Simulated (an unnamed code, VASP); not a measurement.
# Te2Pt: VASP beside the unnamed code

Wanted: the spread between two codes on one cell, functional and k mesh. The cell is taken from a series of runs on this material, whose earlier steps may have relaxed, scaled, displaced or heated it; both programs get it as it stands.

Main program and level: unnamed code; plane waves, with VASP 6.6.1 beside it; LDA.

## Step 1: The structure

The cell holds 3 atoms: 1 Pt and 2 Te. Its edges and angles: a = 3.977 Å, b = 3.977 Å, c = 30.424 Å, α = 90.0°, β = 90.0°, γ = 120.0°. Vacuum lies along c.

## Step 2: unnamed code: zone-centre phonons, LDA, pair 1

The unnamed code runs on its PAW soft_1 files.

Second derivatives magnify differences that forces hide, and they need a tight electronic threshold.

input.yaml

```yaml
crystal:
  lattice:
    - [3.9768741803, 0.0, 0.0]
    - [-1.9884370901, 3.4440740678, 0.0]
    - [0.0, 0.0, 30.424]
  atoms:
    - { symbol: Pt, position: [0.0, 0.0, 0.328687878] }
    - { symbol: Te, position: [0.3333333333, 0.6666666667, 0.3731480934] }
    - { symbol: Te, position: [0.6666666667, 0.3333333333, 0.2842276626] }
  periodic: [true, true, false]
kpoints:
  mp_grid: { grid: [9, 9, 1] }
hamiltonian:
  xc: lda
  pseudopotentials: { kind: paw, paw: { folder: soft_1 }, xc_functional: pbe }
scf:
  occupations: { method: fixed }
output:
  eigenvalues: true
phonons:
  method: dfpt
```

The run is started by

```bash
$ dft run input.yaml --threads 4 --pin off --max-ram 16384MiB --backend cpu --events-out ev --progress --plain --runs-dir out
```

Numbers of over 12 decimals in the logs are rounded to 6 here.

The log of the run:

```text
Warning: crystal.symmetry: narrowed to the stabiliser of the run's FFT grids — unitary ops 12 → 6. A phonons.method: dfpt run fills in the rows of the dynamical matrix that it does not solve by its symmetry operations, which is exact only for operations that map its FFT grids onto themselves: filled in by any other, the frequencies could depend on the order in which like atoms are typed, or, by more than the grids' own error, on where the crystal sits among the grids' points. Excluded: 6 operations. The run can therefore solve more perturbations, solve them on more k-points, or both, and cost more. [rest of the remark cut]
Engine: dft, aarch64-unknown-linux-gnu
Pseudopotentials: kind: paw
Pseudopotential: Pt, paw, valence charge 18, recommended cutoff 420 eV (normal), soft_1/Pt.paw
Pseudopotential: Te, paw, valence charge 16, recommended cutoff 420 eV (normal), soft_1/Te.paw
Functional definition: SPW92
  exchange = slater_x
  correlation = pw_c
Crystal: 3 atoms, lattice volume = 416.707 Å³
Basis set: ecut = 420 eV, 8213 PW (Γ), exchange–correlation on 54×54×432 points (8 copies of the dense FFT grid, shifted against one another)
Bands: 30, of which v1, the nominal top of the filled ones, is band 25 counted from 1 (24 counted from 0)
Symmetry: 12 space group operations
k-points: 25 of 81 (irreducible under 2 space group operations, time reversal used)
Non-local potential: Pt, projectors of the file, l = 0: 3, l = 1: 2, l = 2: 2, l = 3: 1
Non-local potential: Te, projectors of the file, l = 0: 2, l = 1: 2, l = 2: 2, l = 3: 1
PAW form: soft (Blöchl's): semilocal exchange-correlation on the pseudo side does not see the compensation charge
PAW frozen core: Pt, regenerated for the run's functional, and the local potential with it (the file was generated under x = pbe(κ = 0.804, μ = 0.219515), c = pbe(β = 0.066725))
PAW frozen core: Te, regenerated for the run's functional, and the local potential with it (the file was generated under x = pbe(κ = 0.804, μ = 0.219515), c = pbe(β = 0.066725))
PAW one-centre angular grid: Pt, 590 points (default); XC on 64 Gauss nodes
PAW one-centre angular grid: Te, 590 points (default); XC on 64 Gauss nodes
Initial density: superposition of atomic densities (neutral atoms: chi_scale 0, normalization atom)
Initial wavefunctions: pseudopotential atomic-orbital guess
Functional: x = slater, c = lda
SCF iter   1: F=—  HF=-25902.239985 eV  |F-HF|=—  |Δ(HF+E_count)|=         —  Δρ=2.53e-2  dr2=2.48e0  ethr=3.10e-3  ⟨swp⟩=7.2  Hψ=3523  notcnv=0  defer=74
preconditioner: auto → Resta (q_TF=auto, 1.916 Å⁻¹)  ε∞=2.0  [insulator: Δε(μ)=1.177 eV  Ē_g=8.594 eV  n_scr=48 (ndim 8)  ℏωp=8.5 eV  f_vac=0.774  ε∞_Penn≈2.0  vacuum switching on, ρ_ref=5.4e-3 e/Å³]
SCF iter   2: F=—  HF=-25902.006993 eV  |F-HF|=—  |Δ(HF+E_count)|=   2.33e-1  Δρ=1.40e-2  dr2=1.79e0  ethr=3.10e-3  ⟨swp⟩=4.0  Hψ=1960  notcnv=0  defer=75
SCF iter   3: F=—  HF=-25901.685480 eV  |F-HF|=—  |Δ(HF+E_count)|=   3.22e-1  Δρ=6.64e-3  dr2=9.36e-2  ethr=3.10e-3  ⟨swp⟩=3.1  Hψ=1357  notcnv=0  defer=75
SCF iter   4: F=—  HF=-25901.658157 eV  |F-HF|=—  |Δ(HF+E_count)|=   2.73e-2  Δρ=1.01e-3  dr2=2.35e-3  ethr=1.87e-4  ⟨swp⟩=3.2  Hψ=1368  notcnv=0  defer=75
SCF iter   5: F=—  HF=-25901.657987 eV  |F-HF|=—  |Δ(HF+E_count)|=   1.70e-4  Δρ=2.28e-4  dr2=1.39e-4  ethr=4.70e-6  ⟨swp⟩=3.2  Hψ=1719  notcnv=0  defer=75
SCF iter   6: F=—  HF=-25901.657980 eV  |F-HF|=—  |Δ(HF+E_count)|=   7.93e-6  Δρ=4.51e-5  dr2=1.41e-5  ethr=2.79e-7  ⟨swp⟩=4.2  Hψ=1913  notcnv=0  defer=75
SCF iter   7: F=—  HF=-25901.657976 eV  |F-HF|=—  |Δ(HF+E_count)|=   3.51e-6  Δρ=8.21e-6  dr2=3.09e-7  ethr=2.83e-8  ⟨swp⟩=2.6  Hψ=1101  notcnv=0  defer=75
SCF iter   8: F=—  HF=-25901.658086 eV  |F-HF|=—  |Δ(HF+E_count)|=   1.10e-4  Δρ=1.56e-6  dr2=1.26e-8  ethr=6.17e-10  ⟨swp⟩=3.6  Hψ=1769  notcnv=0  defer=75
SCF iter   9: F=—  HF=-25901.658086 eV  |F-HF|=—  |Δ(HF+E_count)|=   7.85e-9  Δρ=4.31e-7  dr2=7.35e-10  ethr=2.51e-11  ⟨swp⟩=3.0  Hψ=1507  notcnv=0  defer=75
SCF iter  10: F=-25901.658086 eV  HF=-25901.658086 eV  |F-HF|=1.31e-10  |Δ(HF+E_count)|=   1.38e-9  Δρ=8.06e-8  dr2=2.44e-11  ethr=1.00e-12  ⟨swp⟩=31.5  Hψ=8645  notcnv=0
SCF 1 converged in 10 iterations: F = -25901.658086 eV  dr2 = 2.44e-11
  greatest PAW one-centre occupation: 1.000 electrons in one spin orbital (limit 2), on the Pt atom at site 0 (counted from 0), in its partial waves of l = 0
DFPT response loops at Γ: preconditioner auto → none (the input reference at scf.mixing.eps_inf says where Resta's filter doesn't serve); β = 0.50; Broyden in place of MSR1
SCF converged after 10 iterations
Free energy (F): -25901.658086 eV
Harris-Foulkes:  -25901.658086 eV  (|F-HF|=1.31e-10)
Internal energy: -25901.658086 eV  (E = F + TS)
E sigma→0 (E₀):  -25901.658086 eV
Fermi energy:    -5.008165 eV
--- Per-component energies (eV) ---
  E_band       = -1609.328490
  E_kinetic    = 945.514401
  E_local      = -108111.772657  (includes V_loc(G=0)·N_el)
  E_nonlocal   = 353.224646
  E_hartree    = 53401.118359
  E_xc         = -475.639895
  E_vxc        = -477.081305  (∫ρ·V_xc dr)
  E_paw        = -18244.812475  (= ΣΔE_a)
  E_vpaw       = -1121.451526  (= ΣTr[D̂ρ^β])
  E_aug_tail   = 0.001215  (compensation charges beyond the density's cutoff)
  E_ewald      = 46228.887128
  E_core_change = 1.821192  (= ΣΔE_core)
  E_smearing   = -0.000000  (= −TS)
  E_closure    = 0.000000  (closes the sum)
  Σ components = -25901.658086   (vs F -25901.658086, Δ=0.00e0)
--- Band table (eV; the first three rows and the last of 25) ---
  k-point 0: bands = [... 21 lower, -6.8973, -5.6732, -5.0082, -5.0082, -2.5234, -2.5234, -1.0999 (-1.1001°), -0.9869, ... 1 higher]
  k-point 1: bands = [... 21 lower, -7.1621, -5.5029, -5.3811, -5.1358, -3.4085, -2.7187, -0.7160 (-0.7164°), -0.5354, ... 1 higher]
  k-point 2: bands = [... 21 lower, -7.7035, -6.1151, -5.6151, -5.2513, -4.2556, -2.8991, -0.8819 (-0.8819°), -0.1165, ... 1 higher]
  k-point 24: bands = [... 21 lower, -8.0475, -7.1284, -6.9011, -5.7088, -4.1920, -3.3237, -0.3483, 0.2353, ... 1 higher]
  ° read free of the cell's end (the report's vacuum.weakly_bound_levels)
--- Phonons (Γ-DFPT): 6 representative perturbations + reference, on 25 of 81 k-points (Σ response iterations 26) ---
  ASR residual: 2.162e-4 → 0.000e0 eV/Å²; symmetrization residual: 1.190e-4 eV/Å²
  The last average, over the group as it would stand without the narrowing to the FFT grids, took up to 5.745e-6 eV/Å² of the zone centre's force constants
  ASR residual per site (eV/Å²): 2.16e-4 4.74e-5 5.55e-5
  Γ frequencies (cm⁻¹): 0.00 0.00 0.00 133.14 133.14 157.91 180.55 180.55 183.43
  non-analytic LO–TO correction: not included (Born effective charges unavailable; polar crystals: no LO–TO splitting at Γ)
```

It took 70 s on 4 threads of Arm Neoverse V2, shared host; peak memory 1.4 GiB.

In the SCF lines HF is the Harris–Foulkes energy and dr2 the Hartree energy of the density residual, in eV; the loop may stop once dr2 is under the threshold and the program's other checks hold. Hψ counts applications of the Hamiltonian.

(Part 1 of 3 ends here.)

[Lines on the potential files, build, host, timing and source positions are cut from VASP's logs without a mark.]

[Logs are printed without paths, hosts, clocks, repeated set-up lines and the standing remarks that a program may print on its own settings, such as how far it seeks lower states.]

[Hosts, paths, dates, database ids (printed as entryN), source tags and the programs' standing remarks are cut or masked in the printed files.]

[VASP runs that did not converge can be left out without a line of their own.]
